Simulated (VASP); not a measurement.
# A VASP study of Zn (Zinc) (r2SCAN): structure first, properties next, part 3 of 3

Aim: relax Zn (Zinc), then compute properties on the relaxed cell. The start is a cell from a database of measured crystal structures.

VASP 6.6.1; r2SCAN; plane waves and PAW (Zn).

So far. Step 3 (Second relaxation): It ends with forces that vanish by symmetry and a pressure of -0.01 GPa. The volume moved by only 0.06 %, so the volume is settled. Step 4 (Density, ELF and potential (r2SCAN)): In this run the pressure is -0.85 GPa, with stress components up to 0.88 GPa and forces up to 0.000 eV/Å, so either the cell is not fully relaxed at these settings or the loop stopped before the stress settled. The relaxed cell has a = 2.699, c = 4.462 Å (conventional setting).

The database entry behind the starting cell differs from later determinations by our own check (about 0.3 % long), so it need not match the best structure at ambient conditions.

## 5. Band structure (r2SCAN)

Levels along the symmetry lines show where the bands peak and cross; KPOINTS_OPT computes them in the converged potential.

Input file INCAR:

```
SYSTEM = Zn
PREC = Accurate
ENCUT = 400
EDIFF = 1E-06
NELM = 100
ISMEAR = 1
SIGMA = 0.2
LREAL = .FALSE.
ALGO = Normal
METAGGA = R2SCAN
LASPH = .TRUE.
NBANDS = 24
LORBIT = 11
LWAVE = .FALSE.
LCHARG = .FALSE.
KPAR = 2
```

Input file POSCAR:

```
Zn
1.0
    2.6987796564      0.0000000000      0.0000000000
   -1.3493898282      2.3372117416      0.0000000000
    0.0000000000      0.0000000000      4.4621225119
Zn
2
Direct
    0.3333333333      0.6666666667      0.2500000000
    0.6666666667      0.3333333333      0.7500000000
```

Input file KPOINTS:

```
Automatic mesh
0
Gamma
8 8 5
0 0 0
```

Input file KPOINTS_OPT:

```
Line mode
16
Line-mode
Reciprocal
  0.00000000   0.00000000   0.00000000 GAMMA
  0.50000000   0.00000000   0.00000000 M

  0.50000000   0.00000000   0.00000000 M
  0.33333333   0.33333333   0.00000000 K

  0.33333333   0.33333333   0.00000000 K
  0.00000000   0.00000000   0.00000000 GAMMA

  0.00000000   0.00000000   0.00000000 GAMMA
  0.00000000   0.00000000   0.50000000 A

  0.00000000   0.00000000   0.50000000 A
  0.50000000   0.00000000   0.50000000 L

  0.50000000   0.00000000   0.50000000 L
  0.33333333   0.33333333   0.50000000 H

  0.33333333   0.33333333   0.50000000 H
  0.00000000   0.00000000   0.50000000 A

  0.50000000   0.00000000   0.50000000 L
  0.50000000   0.00000000   0.00000000 M

  0.33333333   0.33333333   0.00000000 K
  0.33333333   0.33333333   0.50000000 H
```

PAW data sets: Zn (PBE family, release 64).

Command:

```
$ mpirun -np 2 vasp_std
```

The program printed:

```text
[... set-up lines as in an earlier step ...]
 entering main loop
       N       E                     dE             d eps       ncg     rms          rms(c)
DAV:   1     0.102350820234E+03    0.10235E+03   -0.98069E+03  1576   0.141E+03
DAV:   2    -0.129498082364E+02   -0.11530E+03   -0.10783E+03  1512   0.262E+02
DAV:   3    -0.207813022907E+02   -0.78315E+01   -0.78077E+01  1680   0.685E+01
DAV:   4    -0.208247383881E+02   -0.43436E-01   -0.43433E-01  1632   0.550E+00
DAV:   5    -0.208247866230E+02   -0.48235E-04   -0.48235E-04  1648   0.165E-01    0.477E+00
DAV:   6    -0.178211665676E+02    0.30036E+01   -0.14356E+00  1704   0.231E+01    0.445E+00
DAV:   7    -0.178052717729E+02    0.15895E-01   -0.86356E-02  1736   0.552E+00    0.254E+00
DAV:   8    -0.178233865579E+02   -0.18115E-01   -0.37215E-02  1632   0.251E+00    0.398E-01
DAV:   9    -0.178216934522E+02    0.16931E-02   -0.13887E-02  1576   0.235E+00    0.171E-01
DAV:  10    -0.178214234896E+02    0.26996E-03   -0.73631E-04  1608   0.376E-01    0.888E-02
DAV:  11    -0.178211910364E+02    0.23245E-03   -0.59801E-04  1808   0.468E-01    0.179E-02
DAV:  12    -0.178212007831E+02   -0.97467E-05   -0.23733E-05  1512   0.501E-02    0.114E-02
DAV:  13    -0.178212006382E+02    0.14498E-06   -0.11520E-06  1504   0.116E-02
   1 F= -.17821201E+02 E0= -.17821184E+02  d E =-.493308E-04
 Start KPOINTS_OPT (optional k-point list driver)
k-point batch [1-30\144]
       N       E                     dE             ncg
DAV:   1     0.986508209032E+03   -0.20536E+05     1536
DAV:   2    -0.251873744468E+04   -0.35052E+04     1512
DAV:   3    -0.276333881234E+04   -0.24460E+03     1672
DAV:   4    -0.276487818345E+04   -0.15394E+01     1664
DAV:   5    -0.276487997808E+04   -0.17946E-02     1704
DAV:   6    -0.276487998212E+04   -0.40433E-05     1384
DAV:   7    -0.276487998222E+04   -0.94138E-07     1240
[...]
k-point batch [121-144\144]
       N       E                     dE             ncg
DAV:   1     0.699393568774E+04   -0.23841E+05     1264
DAV:   2     0.430715909006E+04   -0.26868E+04     1232
DAV:   3     0.412082453890E+04   -0.18633E+03     1272
DAV:   4     0.411972110509E+04   -0.11034E+01     1376
DAV:   5     0.411971983990E+04   -0.12652E-02     1304
DAV:   6     0.411971983723E+04   -0.26746E-05     1104
DAV:   7     0.411971983716E+04   -0.71817E-07      880
```

Elapsed: 42 s, on 2 MPI ranks of Intel Xeon 6975P-C (Granite Rapids), shared host; peak memory 0.27 GiB; 69 s of CPU time.

Parts of OUTCAR (step 5):

```text
   k-points           NKPTS =     30   k-points in BZ     NKDIM =     30   number of bands    NBANDS=     24

   NELECT =      24.0000    total number of electrons

 E-fermi :   3.8638

 k-point     1 :       0.0000    0.0000    0.0000
  band No.  band energies     occupation
    ...
      9      -4.3319      2.00000
     10      -3.9284      2.00000
     11      -3.9283      2.00000
     12      -0.0106      2.00000
     13       2.0952      2.00000
     14      20.5117      0.00000
     15      20.5121      0.00000
     16      22.3909      0.00000
     17      22.3912      0.00000
     18      22.4577      0.00000
    ...

  Total       -0.1578594     -0.1578594     -0.1454442      0.0000000      0.0000000      0.0000000
  in kB       -8.9861588     -8.9861588     -8.2794213      0.0000000      0.0000000      0.0000000
  external PRESSURE =      -8.7505796 kB  Pullay stress =       0.0000000 kB

  FREE ENERGIE OF THE ION-ELECTRON SYSTEM (eV)
  ---------------------------------------------------
  free  energy   TOTEN  =       -17.8212006382 eV

  energy  without entropy=      -17.8211513073  energy(sigma->0) =      -17.82118419

[... 10 parts as in an earlier step ...]

[... 7 further parts left out ...]
```

Numbers from this step:

* bands: 24
* pressure: -0.8751 GPa

Electronic bands along the path, in eV, zero at the Fermi level; # counts the bands kept:

```csv
point,#9,#10,#11,#12,#13,#14,#15,#16
Γ,-8.20,-7.80,-7.80,-3.87,-1.77,16.65,16.65,18.53
0.47 of the way,-8.14,-8.08,-7.76,-1.57,-0.76,6.56,11.76,14.29
M,-7.72,-7.67,-3.98,-3.20,3.60,3.71,5.46,6.09
0.53 of the way,-7.79,-7.75,-3.04,-2.61,3.96,4.43,4.46,6.05
K,-7.85,-7.82,-1.08,-1.08,-0.94,5.91,6.40,6.40
0.53 of the way,-8.01,-7.77,-7.77,-0.91,-0.36,6.86,7.16,14.51
Γ,-8.20,-7.80,-7.80,-3.87,-1.77,16.65,16.65,18.53
0.47 of the way,-8.10,-7.82,-7.82,-6.36,1.62,14.15,17.10,17.10
A,-7.92,-7.92,-7.92,-7.92,7.42,7.42,18.44,18.44
0.47 of the way,-7.92,-7.92,-7.08,-7.08,8.18,8.18,9.33,9.33
L,-7.69,-7.69,-2.75,-2.75,-0.28,-0.28,11.64,11.64
0.47 of the way,-7.76,-7.76,-1.96,-1.96,0.09,0.09,6.90,6.90
H,-7.78,-7.78,0.00,0.00,1.32,1.32,1.83,1.83
0.53 of the way,-7.84,-7.84,-6.65,-6.65,8.60,8.60,8.91,8.91
A,-7.92,-7.92,-7.92,-7.92,7.42,7.42,18.44,18.44
jump to L,-7.69,-7.69,-2.75,-2.75,-0.28,-0.28,11.64,11.64
0.47 of the way,-7.71,-7.68,-3.50,-2.97,0.97,1.18,9.31,9.61
M,-7.72,-7.67,-3.98,-3.20,3.60,3.71,5.46,6.09
jump to K,-7.85,-7.82,-1.08,-1.08,-0.94,5.91,6.40,6.40
0.47 of the way,-7.82,-7.82,-0.75,-0.75,-0.42,3.73,3.73,3.95
H,-7.78,-7.78,0.00,0.00,1.32,1.32,1.83,1.83
```

At the settings of the relaxation, from a rebuilt basis or a loop that stopped before the stress settled, the cell is under a tension of 0.9 GPa.

## 6. Total and projected DOS (r2SCAN)

A density of states needs more k-points than a total energy; ISMEAR = -5 takes tetrahedra, and LORBIT projects the states on the PAW spheres. The mesh is finer than in the run before.

Changes to INCAR since step 5:

```diff
@@ -5,3 +5,3 @@
 NELM = 100
-ISMEAR = 1
+ISMEAR = -5
 SIGMA = 0.2
@@ -16 +16,2 @@
 KPAR = 2
+NEDOS = 2001
```

POSCAR is that of step 5.

Input file KPOINTS:

```
Automatic mesh
0
Gamma
12 12 7
0 0 0
```

Command:

```
$ mpirun -np 2 vasp_std
```

The program printed:

```text
[... set-up lines as in an earlier step ...]
 entering main loop
       N       E                     dE             d eps       ncg     rms          rms(c)
DAV:   1     0.983496947309E+02    0.98350E+02   -0.99058E+03  4032   0.141E+03
DAV:   2    -0.131934155532E+02   -0.11154E+03   -0.10529E+03  3792   0.255E+02
DAV:   3    -0.207316349463E+02   -0.75382E+01   -0.75146E+01  4240   0.666E+01
[... 23 lines left out ...]
DAV:  27    -0.177695244257E+02    0.49371E-05   -0.10431E-06  2576   0.762E-03    0.843E-03
DAV:  28    -0.177695204253E+02    0.40004E-05   -0.20404E-07  1856   0.408E-03    0.688E-03
DAV:  29    -0.177695088067E+02    0.11619E-04   -0.51645E-07  2848   0.829E-03    0.358E-03
DAV:  30    -0.177695025360E+02    0.62707E-05   -0.28493E-07  1848   0.458E-03    0.215E-03
DAV:  31    -0.177695003311E+02    0.22049E-05   -0.37679E-08  1872   0.164E-03    0.163E-03
DAV:  32    -0.177694986679E+02    0.16632E-05   -0.16401E-08  1848   0.153E-03    0.122E-03
DAV:  33    -0.177694971695E+02    0.14985E-05   -0.12822E-08  1848   0.107E-03    0.965E-04
DAV:  34    -0.177694959897E+02    0.11798E-05   -0.54559E-09  1848   0.132E-03    0.586E-04
DAV:  35    -0.177694948596E+02    0.11301E-05   -0.59301E-09  1848   0.852E-04    0.328E-04
DAV:  36    -0.177694938299E+02    0.10297E-05   -0.44825E-09  1848   0.682E-04    0.104E-04
DAV:  37    -0.177694936301E+02    0.19981E-06   -0.55491E-10  1848   0.209E-04
   1 F= -.17769494E+02 E0= -.17769494E+02  d E =0.000000E+00
 -----------------------------------------------------------------------------
|                                                                             |
|           W    W    AA    RRRRR   N    N  II  N    N   GGGG   !!!           |
|           W    W   A  A   R    R  NN   N  II  NN   N  G    G  !!!           |
|           W    W  A    A  R    R  N N  N  II  N N  N  G       !!!           |
|           W WW W  AAAAAA  RRRRR   N  N N  II  N  N N  G  GGG   !            |
|           WW  WW  A    A  R   R   N   NN  II  N   NN  G    G                |
|           W    W  A    A  R    R  N    N  II  N    N   GGGG   !!!           |
|                                                                             |
|     Tetrahedron method does not include variations of the Fermi             |
|     occupations, so forces and stress will be inaccurate. We suggest        |
|     using a different smearing scheme ISMEAR = 1 or 2 for metals in         |
|     relaxations.                                                            |
|                                                                             |
 -----------------------------------------------------------------------------
```

It took 1.7 min on 2 MPI ranks; peak memory 0.29 GiB; 2.8 min of CPU time.

From OUTCAR (step 6):

```text
   k-points           NKPTS =     76   k-points in BZ     NKDIM =     76   number of bands    NBANDS=     24

   NELECT =      24.0000    total number of electrons

 E-fermi :   3.7256

 k-point     1 :       0.0000    0.0000    0.0000
  band No.  band energies     occupation
    ...
      9      -4.3472      2.00000
     10      -3.9442      2.00000
     11      -3.9441      2.00000
     12      -0.0194      2.00000
     13       2.0992      2.30756
     14      20.5099      0.00000
     15      20.5103      0.00000
     16      22.3838      0.00000
     17      22.3841      0.00000
     18      22.4592      0.00000
    ...

  Total       -0.0050856     -0.0050856     -0.3655532     -0.0000000     -0.0000000     -0.0000000
  in kB       -0.2894974     -0.2894974    -20.8091435     -0.0000000     -0.0000000     -0.0000000
  external PRESSURE =      -7.1293795 kB  Pullay stress =       0.0000000 kB

  FREE ENERGIE OF THE ION-ELECTRON SYSTEM (eV)
  ---------------------------------------------------
  free  energy   TOTEN  =       -17.7694936301 eV

  energy  without entropy=      -17.7694936301  energy(sigma->0) =      -17.76949363

[... 8 parts as in an earlier step ...]

[... 9 further parts left out ...]
```

With tetrahedra the forces and stress of a metal are not exact derivatives of the energy.

This step gave:

| Item | Value |
| --- | --- |
| SCF cycles | 37 |
| irreducible k-points | 76 |
| free energy (TOTEN) | -17.77 eV |
| Fermi energy | 3.726 eV |
| pressure | -0.7129 GPa |
| DOS at the Fermi level | 0.2563 states/eV/cell |

The density of states has structure finer than the step of the table below, so its rows give means over 1 eV, whole bins alone (the curve runs from -12.0 to 7.90 eV). Peaks (eV: height): total -8.7: 12.7, -8.5: 11.6, -8.1: 15.7, -7.7: 21.2; Zn p -2.0: 0.21, 2.1: 0.228, 3.5: 0.238, 4.9: 0.254; Zn s -9.2: 0.450, -8.7: 0.148, -4.3: 0.107, 1.1: 0.192; Zn d -8.7: 11.6, -8.5: 10.8, -8.1: 14.9, -7.7: 20.9.

States under -12.0 eV and over 7.9 eV are left out. Density of states against energy, zero at the Fermi level; means over each step; values in states/eV/cell:

```csv
energy (eV),total,Zn p,Zn s,Zn d
-11,0.140,0.00489,0.0703,0.00252
-10,0.334,0.0201,0.132,0.0528
-9,6.63,0.0887,0.221,5.76
-8,13.4,0.0802,0.0599,12.9
-7,0.501,0.0390,0.0768,0.293
-6,0.415,0.0627,0.0939,0.133
-5,0.441,0.0896,0.100,0.0957
-4,0.509,0.132,0.0989,0.0800
-3,0.496,0.147,0.0826,0.0655
-2,0.554,0.177,0.0836,0.0693
-1,0.451,0.141,0.0709,0.0602
0,0.339,0.0875,0.0752,0.0496
1,0.583,0.123,0.160,0.0894
2,0.680,0.174,0.150,0.0985
3,0.741,0.206,0.154,0.0995
4,0.707,0.213,0.132,0.0914
5,0.669,0.214,0.106,0.0895
6,0.605,0.193,0.0901,0.0870
7,0.732,0.228,0.110,0.111
```

The finer mesh and the other smearing move the Fermi level by -0.14 eV from the 8×8×5 run, one measure of the sampling error in the zero of the bands above. Of the states within 0.3 eV of the Fermi level, the largest shares in the PAW spheres are Zn p 26 %, Zn s 22 % and Zn d 15 %. The rest lies in smaller channels or between the spheres.

## 7. Optical spectrum (r2SCAN)

LOPTICS sums transitions from filled to empty bands. NBANDS is raised for it.

Input file INCAR:

```
SYSTEM = Zn
PREC = Accurate
ENCUT = 400
EDIFF = 1E-06
NELM = 100
ISMEAR = 1
SIGMA = 0.2
LREAL = .FALSE.
ALGO = Normal
METAGGA = R2SCAN
LASPH = .TRUE.
NBANDS = 28
LORBIT = 11
LWAVE = .FALSE.
LCHARG = .FALSE.
KPAR = 2
LOPTICS = .TRUE.
NEDOS = 1500
CSHIFT = 0.1
```

POSCAR is that of step 6.

KPOINTS is that of step 6.

Command:

```
$ mpirun -np 2 vasp_std
```

The program printed:

```text
[... set-up lines as in an earlier step ...]
 entering main loop
       N       E                     dE             d eps       ncg     rms          rms(c)
DAV:   1     0.115243256249E+03    0.11524E+03   -0.92467E+03  4788   0.121E+03
DAV:   2    -0.106473264121E+02   -0.12589E+03   -0.11550E+03  4300   0.241E+02
DAV:   3    -0.207067651743E+02   -0.10059E+02   -0.99781E+01  4804   0.660E+01
[... 3 lines left out ...]
DAV:   7    -0.177579776232E+02    0.16518E-01   -0.73186E-02  5168   0.474E+00    0.255E+00
DAV:   8    -0.177769318315E+02   -0.18954E-01   -0.33697E-02  4900   0.213E+00    0.397E-01
DAV:   9    -0.177753606557E+02    0.15712E-02   -0.11028E-02  4632   0.204E+00    0.180E-01
DAV:  10    -0.177750233256E+02    0.33733E-03   -0.66569E-04  5028   0.341E-01    0.922E-02
DAV:  11    -0.177747930513E+02    0.23027E-03   -0.56898E-04  5396   0.444E-01    0.289E-02
DAV:  12    -0.177747944670E+02   -0.14157E-05   -0.35960E-05  5052   0.842E-02    0.871E-03
DAV:  13    -0.177747963056E+02   -0.18386E-05   -0.17674E-06  4728   0.957E-03    0.683E-03
DAV:  14    -0.177748041528E+02   -0.78472E-05   -0.29330E-06  4372   0.325E-02    0.156E-03
DAV:  15    -0.177748031470E+02    0.10058E-05   -0.89702E-08  2632   0.541E-03    0.410E-04
DAV:  16    -0.177748025983E+02    0.54878E-06   -0.26898E-08  2400   0.123E-03
   1 F= -.17774803E+02 E0= -.17775135E+02  d E =0.995842E-03
 optical routines
 imaginary and real dielectric function
 direction            1
 direction            2
 direction            3
```

Wall time 55 s (2 MPI ranks); peak memory 0.37 GiB; 87 s of CPU time.

From OUTCAR (step 7):

```text
   k-points           NKPTS =     76   k-points in BZ     NKDIM =     76   number of bands    NBANDS=     28

   NELECT =      24.0000    total number of electrons

 E-fermi :   3.7195

 k-point     1 :       0.0000    0.0000    0.0000
  band No.  band energies     occupation
    ...
      9      -4.3460      2.00000
     10      -3.9429      2.00000
     11      -3.9428      2.00000
     12      -0.0205      2.00000
     13       2.0981      2.00000
     14      20.5107      0.00000
     15      20.5110      0.00000
     16      22.3881      0.00000
     17      22.3884      0.00000
     18      22.4559      0.00000
    ...

  Total        0.0898589      0.0898589     -0.4716379      0.0000000      0.0000000     -0.0000000
  in kB        5.1152227      5.1152227    -26.8480219      0.0000000      0.0000000     -0.0000000
  external PRESSURE =      -5.5391922 kB  Pullay stress =       0.0000000 kB

  FREE ENERGIE OF THE ION-ELECTRON SYSTEM (eV)
  ---------------------------------------------------
  free  energy   TOTEN  =       -17.7748025983 eV

  energy  without entropy=      -17.7757984398  energy(sigma->0) =      -17.77513455

 plasma frequency squared (from intraband transitions) (eV^2)
  --------------------------------------------------------------------------------------
      27.036       0.000       0.000
       0.000      27.036       0.000
      -0.000       0.000      19.617

[... 9 parts as in an earlier step ...]

[... 8 further parts left out ...]
```

These are independent-particle spectra without excitons or local fields, and fine structure depends on the mesh and on CSHIFT. The intraband (Drude) part is not in this spectrum.

Numbers from this step:

| Quantity | Value |
| --- | --- |
| SCF cycles | 16 |
| bands | 28 |
| energy at zero smearing | -17.78 eV |
| Fermi energy | 3.720 eV |
| pressure | -0.5539 GPa |

The imaginary dielectric function has structure finer than the step of the table below, so its rows give means over 1 eV, whole bins alone (the curve runs from 0 to 25.0 eV). Peaks (eV: height): xx 0.2: 200, 1.6: 81.6, 2.2: 79.3; zz 0.4: 1428.

The imaginary dielectric function by photon energy; means over each step:

```csv
photon energy (eV),xx,zz
1,29.5,124
2,62.3,38.4
3,13.8,8.45
4,6.03,4.01
5,1.58,1.92
6,0.888,0.910
7,0.707,0.363
8,0.616,0.567
9,1.12,0.933
10,0.971,1.01
11,1.07,0.954
12,0.910,0.851
13,0.748,0.833
14,0.641,0.639
15,0.576,0.612
16,0.585,0.707
17,0.584,0.575
18,0.601,0.673
19,0.493,0.464
20,0.523,0.509
21,0.508,0.433
22,0.462,0.412
23,0.333,0.291
24,0.331,0.368
```

Real dielectric function against photon energy:

```csv
photon energy (eV),xx,zz
0,333,1314
1,23.9,-136
2,21.7,-28.7
3,-26.0,-26.7
4,-7.35,-13.7
5,-6.80,-8.51
6,-2.75,-5.15
7,-2.37,-3.28
8,-0.479,-1.70
9,-0.394,-1.02
10,-0.128,-0.770
11,0.0787,-0.614
12,-0.0275,-0.366
13,-0.0402,-0.295
14,0.131,-0.0476
15,0.458,0.156
16,0.359,0.00935
17,0.489,0.250
18,0.481,0.246
19,0.427,0.282
20,0.533,0.335
21,0.510,0.324
22,0.541,0.395
23,0.510,0.422
24,0.622,0.575
```

At these settings, which differ from those of the relaxation, the cell is under a tension of 0.6 GPa.

## 8. What came out

```
relaxed volume                            : 14.07 Å³/atom
relaxed conventional cell a, b, c         : 2.699, 2.699, 4.462 Å; angles 90.0, 90.0, 120.0°
space group after relaxing, within 0.02 Å : P6_3/mmc (No. 194)
band gap                                  : none, a metal
DOS at the Fermi level                    : 0.256 states/eV/cell
```

With r2SCAN, Zn (Zinc) relaxes to 14.07 Å³/atom in space group P6_3/mmc (held by the symmetry of the run) and comes out as a metal. Against the listed cell the volume lies -8.2 % (a +1.1 %, c -10.1 %). Band structure (r2SCAN): Of the bands kept, 4 cross the Fermi level on this path. The k-sampling is coarse for a metal, so the Fermi level, pressures and the shape of the cell carry errors. No search among competing phases was made. All values are for a static lattice at zero temperature.

## A fault in the set-up: too coarse a k mesh for zinc's shape

The run discussed here is shown in an earlier part, not in this one.

The cell relaxation of Zn at r2SCAN with a starting volume of 14.06 Å³ an atom has an 8×8×5 mesh, and ends at c/a = 1.653, where about 1.86 is measured. Zinc's energy changes very little with c/a, and its unusually long axis comes from details of the Fermi surface. On a coarse mesh the sampling error is larger than that, and makes false minima. VASP doesn't warn of it.

Below, "first run" is the cell relaxation of Zn at r2SCAN with a starting volume of 14.06 Å³ an atom, whose input and log are not printed here. The reruns start where that run ended, on denser meshes, with tighter thresholds and a higher cutoff for a clean stress. Each is started again from its own end until its cell changes by under 0.1 %. Changes from the first run's INCAR to the rerun's:

```diff
-ENCUT = 400
+ENCUT = 520
-EDIFF = 1E-06
+EDIFF = 1E-08
-KPAR = 2
+KPAR = 32
-NSW = 60
+NSW = 80
-EDIFFG = -0.01
+EDIFFG = -0.002
```

The rerun's KPOINTS:

```
Automatic mesh
0
Gamma
46 46 24
0 0 0
```

KPAR sets how the ranks divide the work, and VASP may round the number of bands up to suit it. The runs side by side:

| run | ENCUT (eV) | k mesh | lattice constant a (Å) | lattice constant c (Å) | c/a | wall time |
| --- | --- | --- | --- | --- | --- | --- |
| first run | 400 | 8×8×5 | 2.699 | 4.462 | 1.653 | 54 s on 2 ranks |
| the same again | 400 | 8×8×5 | 2.699 | 4.462 | 1.653 | 75 s on 2 ranks |
| test | 520 | 20×20×12 | 2.653 | 4.675 | 1.762 | 10 min on 8 ranks, 2 runs |
| test | 520 | 26×26×14 | 2.642 | 4.735 | 1.792 | 13 min on 16 ranks, 2 runs |
| test | 520 | 36×36×20 | 2.616 | 4.894 | 1.871 | 25 min on 16 ranks, 3 runs |
| rerun | 520 | 46×46×24 | 2.614 | 4.903 | 1.876 | 26 min on 32 ranks, 3 runs |

The series hasn't fully settled: over its last three rows the lattice constant a still varies by 0.027 Å, the lattice constant c still varies by 0.168 Å and c/a still varies by 0.083, so the rerun is uncertain by about that much. The first run was on 2 MPI ranks of Intel Xeon 6975P-C (Granite Rapids), shared host. The later ones used another build of VASP 6.6.1, on AMD EPYC (Zen 3 and Zen 4) in virtual machines on shared hosts, so their times compare only roughly.

The lattice constant a goes from 2.699 to 2.614 Å (-3.1 %), the lattice constant c goes from 4.462 to 4.903 Å (+9.9 %) and c/a goes from 1.653 to 1.876 (+13.4 %). The short axis came from the settings, and isn't this functional's prediction for zinc. Other numbers and conclusions above that rest on the first settings weren't redone in this section, and may shift too.

[Lines on the potential files, build, host, timing and source positions are cut from VASP's logs without a mark.]

[Logs are printed without paths, hosts, clocks, repeated set-up lines and the standing remarks that a program may print on its own settings, such as how far it seeks lower states.]

[Hosts, paths, dates, database ids (printed as entryN), source tags and the programs' standing remarks are cut or masked in the printed files.]

[In band tables of VASP the shares of atoms and orbitals are scaled to a sum of 1 inside the atoms' spheres.]
